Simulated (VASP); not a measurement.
Crystal: Ge3N.

```
Ge N
1.0
     0.00000    3.37987    3.37987
     3.37987    0.00000    3.37987
     3.37987    3.37987    0.00000
Ge N
3 1
Cartesian
  1.6899 1.6899 1.6899
  5.0698 5.0698 5.0698
  3.3799 3.3799 3.3799
  0.0000 0.0000 0.0000
```

The cell was built from a structure type or drawn by symmetry, and may not be a known phase.

* Program: VASP 6.6.1
* Task: relaxation of cell and atoms
* Functional: PBE
* Potentials or basis: VASP PAW PBE potentials, release 64 (Ge_d, N)
* Cutoff: 600 eV
* k mesh: 4 × 4 × 4
* Occupations: gaussian, width 0.1 eV
* Spin: no spin polarisation

At the start: pressure -12.1 GPa; volume 19.31 Å³/atom.

Task: How do energy, volume and symmetry change on relaxing?

Result: Over 3 steps the energy falls by 187.6 meV/atom and the volume is 15.33 Å³/atom (-20.6 %); space group Fm-3m (No. 225, to 0.1 Å) before and after.

Step by step:
| step | energy change (eV) | largest force (eV/Å) | pressure (GPa) | volume (Å³) |
| --- | --- | --- | --- | --- |
| 1 | 0.0000 | 0.0000 | -12.13 | 77.22 |
| 2 | -0.7480 | 0.0000 | -1.03 | 62.01 |
| 3 | -0.7504 | 0.0000 | -0.05 | 61.32 |

Final structure:
```
Ge N
1.0
     0.00000    3.12979    3.12979
     3.12979    0.00000    3.12979
     3.12979    3.12979    0.00000
Ge N
3 1
Cartesian
  1.5649 1.5649 1.5649
  4.6947 4.6947 4.6947
  3.1298 3.1298 3.1298
  0.0000 0.0000 0.0000
```

Caveat: the k points lie up to 0.43 Å⁻¹ apart in the final cell; the volume moved by over 15 % at a fixed basis, so the end points are rough; the highest band isn't always empty, so the run may have too few bands.

The PBE cell relaxation behind this (4 atoms in its input) needed 2.8 min of wall time on one MPI rank of Intel Xeon 8259CL. The command was `mpirun -np 1 vasp_std > vasp.out`. The host was shared, so the time is rough.

Refining the calculation:

There is a warning in the output of the VASP run above:

```
Your highest band is occupied at some k-points! Unless you are
performing a calculation for an insulator or semiconductor, without
unoccupied bands, you have included TOO FEW BANDS!! Please increase
the parameter NBANDS in file INCAR to ensure that the highest band
is unoccupied at all k-points. It is always recommended to include
a few unoccupied bands to accelerate the convergence of
molecular-dynamics runs (even for insulators or semiconductors),
since the presence of unoccupied bands improves wavefunction
prediction and helps to suppress 'band-crossings'.
```

With 28 bands the highest one wasn't always empty. A run without an empty band can't tell whether further states should be occupied, and if they should, its results are off.

So the calculation was run again with this line in the INCAR, and nothing else changed:

```
NBANDS = 40
```

The warning no longer appears.

|  | first run | second run |
| --- | --- | --- |
| relaxed volume per atom (Å³) | 15.33 | 15.33 |

Here the values hardly move, which could only be known by checking.

Both runs used VASP 6.6.1, the later one in a build with local bug fixes. The second took 132 s on one core of an Intel Xeon Platinum 8375C, on a shared host.
